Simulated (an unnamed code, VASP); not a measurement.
# Cross-check of AlN between VASP and the unnamed code, part 2 of 2

One calculation is typed for both programs; each brings its own data sets. How far apart do they land? The cell is taken from a series of runs on this material, whose earlier steps may have relaxed, scaled, displaced or heated it; both programs get it as it stands.

VASP 6.6.1 and the unnamed code.

So far: The structure; VASP: G0W0 gap, PBE.

### Step 3. The unnamed code: G0W0 gap, PBE

Level of this step: the unnamed code beside VASP: G0W0 on Kohn-Sham DFT, plane waves, PBE (unnamed code).

The unnamed code runs on its default PAW (the set named soft_2) files.

The same cell, functional and mesh now go to the unnamed code, which takes its cutoff from its data sets.

The input, input.yaml:

```yaml
crystal:
  lattice:
    - [3.1302233403, 0.0, 0.0]
    - [-1.5651116702, 2.7108529323, 0.0]
    - [0.0, 0.0, 5.0179965356]
  atoms:
    - { symbol: Al, position: [0.3333333333, 0.6666666667, -0.0007694124] }
    - { symbol: Al, position: [0.6666666667, 0.3333333333, 0.4992305876] }
    - { symbol: "N", position: [0.3333333333, 0.6666666667, 0.3807694124] }
    - { symbol: "N", position: [0.6666666667, 0.3333333333, 0.8807694124] }
kpoints:
  mp_grid: { grid: [6, 6, 4] }
hamiltonian:
  xc: pbe
scf:
  occupations: { method: fixed }
gw:
  n_empty_bands: 127
  ecut_chi: 120
  qp_bands: [v2, c2]
  qp_kpoints: band_edges
  screening: { model: contour_deformation }
```

Launch:

```sh
dft run input.yaml --threads 2 --pin off --max-ram 92160MiB --backend cuda --devices 1 --max-vram 13GiB --events-out ev --progress --plain --runs-dir out
```

Numbers of over 12 decimals in the logs are rounded to 6 here.

What it wrote:

```text
GPUs: using 1 of 1 available (devices: 1).
Engine: dft, x86_64-unknown-linux-gnu
Pseudopotentials: kind: paw
Pseudopotential: Al, paw, valence charge 3, recommended cutoff 420 eV (normal), Al.paw
Pseudopotential: N, paw, valence charge 5, recommended cutoff 420 eV (normal), N.paw
Functional definition: PBE
  parameter kappa = 0.804
  parameter beta = 0.066725
  exchange = pbe_x(kappa = kappa, mu = beta*pi^2/3)
  correlation = pbe_c(beta = beta)
device memory: the entry about to start is reckoned to put 0.5 GiB on a device that reports 53.8 GiB free (of which the cap on the GPU budget leaves the run 13.0 GiB)
GPU FFT provider: cuFFT
GPU libraries: cuBLAS 13.8.2, cuFFT 12.4.0, cuSOLVER 12.3.4
Crystal: 4 atoms, lattice volume = 42.581 Å³
Basis set: ecut = 420 eV, 833 PW (Γ)
Bands: 12, of which v1, the nominal top of the filled ones, is band 8 counted from 1 (7 counted from 0)
Symmetry: 12 space group operations
Space group: P63mc (ITA 186), of the structure as read, at distance tolerance 3.5e-5 Å
k-points: 21 of 144 (time reversal used)
Non-local potential: Al, projectors of the file, l = 0: 2, l = 1: 2, l = 2: 1
Non-local potential: N, projectors of the file, l = 0: 2, l = 1: 2, l = 2: 1
PAW form: soft (Blöchl's): semilocal exchange-correlation on the pseudo side does not see the compensation charge
PAW one-centre angular grid: Al, 110 points (default); XC on 64 Gauss nodes
PAW one-centre angular grid: N, 110 points (default); XC on 64 Gauss nodes
Initial density: superposition of atomic densities (neutral atoms: chi_scale 0, normalization atom), corrected by the library's trained network
Initial wavefunctions: pseudopotential atomic-orbital guess
GPU buffer pool allocated for 20736 grid points (all kernels)
GPU transforms: local potential and band sums: pruned to the plane-wave sphere, on 24×24×36
Functional: x = pbe(κ = 0.804, μ = 0.219515), c = pbe(β = 0.066725)
SCF iter   1: F=—  HF=-1848.506255 eV  |F-HF|=—  |Δ(HF+E_count)|=         —  Δρ=7.88e-4  dr2=1.12e-4  ethr=1.77e-3  ⟨swp⟩=4.5  Hψ=1404  notcnv=0  defer=35
preconditioner: auto → none  [insulator: Δε(μ)=4.031 eV  Ē_g=12.980 eV  n_scr=2 (ndim 8)  ℏωp=22.8 eV  f_vac=0.000  ε∞_Penn≈4.1]
SCF iter   2: F=—  HF=-1848.506599 eV  |F-HF|=—  |Δ(HF+E_count)|=   3.44e-4  Δρ=4.10e-4  dr2=2.06e-5  ethr=7.01e-7  ⟨swp⟩=2.1  Hψ=625  notcnv=0  defer=42
SCF iter   3: F=—  HF=-1848.506672 eV  |F-HF|=—  |Δ(HF+E_count)|=   7.21e-5  Δρ=1.69e-4  dr2=5.95e-6  ethr=1.28e-7  ⟨swp⟩=2.0  Hψ=378  notcnv=0  defer=22
iter 4 did not close the SCF: its close was put off for the readings that it lacked (scf_convergence_deferred on its scf_iter line)
SCF iter   4: F=-1848.506684 eV  HF=-1848.506683 eV  |F-HF|=3.99e-8  |Δ(HF+E_count)|=   1.19e-5  Δρ=1.62e-5  dr2=5.45e-8  ethr=3.72e-8  ⟨swp⟩=2.0  Hψ=402  notcnv=0  defer=42
iter 5 did not close the SCF: its close was put off for the readings that it lacked (scf_convergence_deferred on its scf_iter line)
SCF iter   5: F=-1848.506684 eV  HF=-1848.506684 eV  |F-HF|=6.64e-9  |Δ(HF+E_count)|=   4.75e-8  Δρ=4.94e-6  dr2=4.49e-9  ethr=3.40e-10  ⟨swp⟩=2.7  Hψ=431  notcnv=0  defer=42
SCF iter   6: F=-1848.506684 eV  HF=-1848.506684 eV  |F-HF|=3.41e-11  |Δ(HF+E_count)|=   7.51e-9  Δρ=3.09e-7  dr2=2.12e-11  ethr=2.80e-11  ⟨swp⟩=4.0  Hψ=1366  notcnv=0
SCF 1 converged in 6 iterations: F = -1848.506684 eV  dr2 = 2.12e-11
  greatest PAW one-centre occupation: 0.787 electrons in one spin orbital (limit 2), on the N atom at site 3 (counted from 0), in its partial waves of l = 0
device memory: the entry about to start is reckoned to put 0.5 GiB on a device that reports 53.8 GiB free (of which the cap on the GPU budget leaves the run 13.0 GiB)
NSCF: frozen V_eff on 21 k-points, pencils in batches of 32, up to order 48
the band table was solved once the SCF had ended and its energy, with any forces and stress, was formed, with the checks that follow a solve (1527 applications of the Hamiltonian). They found nothing against the state; the energy, forces and stress were not computed again (output.eigenvalues in the input reference)
device memory: the entry about to start is reckoned to put 1.7 GiB on a device that reports 52.1 GiB free (of which the cap on the GPU budget leaves the run 13.0 GiB)
NSCF: frozen V_eff on 21 k-points
G₀W₀ screening: q 1/21
[... further progress lines ...]
SCF converged after 6 iterations
Free energy (F): -1848.506684 eV
Harris-Foulkes:  -1848.506684 eV  (|F-HF|=3.41e-11)
Internal energy: -1848.506684 eV  (E = F + TS)
E sigma→0 (E₀):  -1848.506684 eV
Fermi energy:    6.944075 eV
--- Per-component energies (eV) ---
  E_band       = 27.866125
  E_kinetic    = 317.332822
  E_local      = -451.621733  (includes V_loc(G=0)·N_el)
  E_nonlocal   = 110.498560
  E_hartree    = 156.653055
  E_xc         = -203.251068
  E_vxc        = -215.381627  (∫ρ·V_xc dr)
  E_paw        = -1190.067533  (= ΣΔE_a)
  E_vpaw       = -46.268266  (= ΣTr[D̂ρ^β])
  E_aug_tail   = 0.000195  (compensation charges beyond the density's cutoff)
  E_ewald      = -588.050982
  E_smearing   = -0.000000  (= −TS)
  E_closure    = 0.000000  (closes the sum)
  Σ components = -1848.506684   (vs F -1848.506684, Δ=0.00e0)
--- Band table (eV; the first three rows and the last of 21) ---
  k-point 0: bands = [... 4 lower, 6.1019, 6.7414, 6.7414, 6.9441, 10.9778, 13.4570, 17.3970, 17.9789]
  k-point 1: bands = [... 4 lower, 6.1907, 6.1907, 6.6432, 6.6432, 11.9483, 13.5710, 17.0668, 17.9511]
  k-point 2: bands = [... 4 lower, 6.4125, 6.4125, 6.4125, 6.4125, 13.2506, 13.2506, 17.1197, 17.1197]
  k-point 20: bands = [... 4 lower, 3.1651, 3.1651, 6.1579, 6.1579, 14.2975, 14.2975, 14.6575, 14.6575]
--- G₀W₀: contour deformation, 6 samples at zero and on the imaginary axis and 2 off it, 144 q-points, 127 empty bands' worth ---
  eigenvalues of the whole cell's RPA ε∞ on this k-mesh (on a slab, of 1 + 4πα/V) = 4.2533, 4.2533, 4.4235; static W/v taken at q = 0 is 0.232464
  bands read: the sum over 135 bands ends inside a degenerate multiplet in 8 slots, whose members it reads at an even weight; the widest, k=2: bands 135 to 136 (counted from 1) at 1/2 each
  gw.qp_kpoints: band_edges: 15 of 21 stored k-points solved, in 1 pass; an edge of the gap read off the rows below is read off those points alone
    valence top: of the k-points left out ik 13 came nearest to being solved in a further pass, in band 8 (counted from 1, as in the quasiparticle table): it holds the edge there only if its correction is more favourable than any solved in that band by at least 0.540 eV; those differ by 0.276 eV
    conduction bottom: of the k-points left out ik 16 came nearest to being solved in a further pass, in band 9 (counted from 1, as in the quasiparticle table): it holds the edge there only if its correction is more favourable than any solved in that band by at least 1.419 eV; those differ by 0.467 eV
    ik  band        ε_KS         Σx   Σc(E_QP)       V_xc       Z   E_QP_lin       E_QP  E_QP is
     0     7      6.7414   -21.6545     3.2048   -17.6329  0.7811     5.9183     5.9245  root
     0     8      6.9441   -21.6589     3.1339   -17.7420  0.7814     6.1554     6.1610  root
     0     9     10.9778    -9.7897    -3.8212   -14.3942  0.8164    11.7653    11.7612  root
     0    10     13.4570    -7.9070    -4.3758   -13.1452  0.8222    14.3253    14.3194  root
     1     7      6.6432   -21.6554     3.2371   -17.5865  0.7806     5.8048     5.8114  root
     1     8      6.6432   -21.6554     3.2371   -17.5865  0.7806     5.8048     5.8114  root
     1     9     11.9483   -10.1611    -3.8950   -14.9091  0.8098    12.8065    12.8013  root
     1    10     13.5710    -8.2062    -4.4006   -13.4941  0.8180    14.4646    14.4582  root
     2     7      6.4125   -21.6471     3.3045   -17.4783  0.7795     5.5408     5.5482  root
     2     8      6.4125   -21.6471     3.3045   -17.4783  0.7795     5.5408     5.5482  root
     2     9     13.2506    -9.3686    -4.2983   -14.5990  0.8074    14.1900    14.1827  root
     2    10     13.2506    -9.3686    -4.2983   -14.5990  0.8074    14.1900    14.1827  root
     3     7      6.6606   -21.7258     3.2373   -17.6613  0.7806     5.8269     5.8334  root
     3     8      6.7752   -21.6287     3.1812   -17.6400  0.7806     5.9616     5.9677  root
     3     9     12.2648   -10.1322    -3.9602   -14.9695  0.8081    13.1476    13.1419  root
     3    10     14.5214    -7.8811    -4.5424   -13.3455  0.8154    15.4509    15.4434  root
     4     7      6.4107   -21.4241     3.2549   -17.3054  0.7797     5.5396     5.5469  root
     4     8      6.5060   -21.6528     3.2713   -17.5309  0.7800     5.6484     5.6554  root
     4     9     12.7192    -9.6509    -4.0933   -14.6277  0.8071    13.6089    13.6027  root
     4    10     14.5523    -8.2360    -4.5917   -13.7713  0.8078    15.5043    15.4959  root
     6     7      6.0920   -21.1471     3.2800   -16.9691  0.7787     5.1858     5.1940  root
     6     8      6.4032   -21.6973     3.3029   -17.5305  0.7795     5.5320     5.5393  root
     6     9     13.1015    -7.2448    -4.2673   -12.2552  0.8179    13.8492    13.8446  root
     6    10     13.5890    -6.1239    -4.3795   -11.1839  0.8181    14.2736    14.2696  root
[...]
18     7      4.6035   -20.6028     3.6242   -15.9197  0.7693     3.5301     3.5447  root
    18     8      4.6035   -20.6028     3.6242   -15.9197  0.7693     3.5301     3.5447  root
    18     9     11.9951    -4.8130    -4.1307    -9.4087  0.8321    12.4617    12.4601  root
    18    10     15.2118    -7.6386    -4.7830   -13.3556  0.7919    16.1560    16.1458  root
    20     7      6.1579   -21.6186     3.3401   -17.3883  0.7781     5.2596     5.2677  root
    20     8      6.1579   -21.6186     3.3401   -17.3883  0.7781     5.2596     5.2677  root
    20     9     14.2975    -6.8062    -4.5475   -12.1369  0.8040    15.0869    15.0806  root
    20    10     14.2975    -6.8062    -4.5475   -12.1369  0.8040    15.0869    15.0806  root
```

Wall time 14 s (1 × NVIDIA H100 80GB HBM3 (shared by up to 6 runs) with 2 threads of AMD EPYC 7R13 (Zen 3), shared host); peak memory 1.1 GiB.

### Step 4. Side by side

Known differences besides the potentials themselves: fixed occupations in the unnamed code, narrow Gaussian smearing in VASP; the cutoff is 420 eV in the unnamed code and 450 eV in VASP; VASP leaves aspherical gradient terms in its spheres out (LASPH is not set), the unnamed code keeps them; the unnamed code integrates over frequency by contour deformation, VASP on a grid of NOMEGA points; the unnamed code's G0W0 levels solve the quasiparticle equation, VASP's are linearised. Total energies have different zeros and are not compared.

Both answers:

| quantity | unnamed code | VASP | difference |
| --- | --- | --- | --- |
| G0W0 gap on the mesh (eV) | 5.60 | 5.54 | +0.06 |
| Kohn-Sham gap under it (eV) | 4.03 | 4.04 | 0.00 |

### Step 5. What came out

```json
{
  "difference in G0W0 gap on the mesh (G0W0 gap, PBE)": "0.057 eV"
}
```

What this shows: The difference in G0W0 gap on the mesh is 0.057 eV (G0W0 gap, PBE). Such differences can come from data sets, numerical settings and the points named under the comparisons, not from the functional's error against experiment.

[Lines on the potential files, build, host, timing and source positions are cut from VASP's logs without a mark.]

[Logs are printed without paths, hosts, clocks, repeated set-up lines and the standing remarks that a program may print on its own settings, such as how far it seeks lower states.]

[Hosts, paths, dates, database ids (printed as entryN), source tags and the programs' standing remarks are cut or masked in the printed files.]
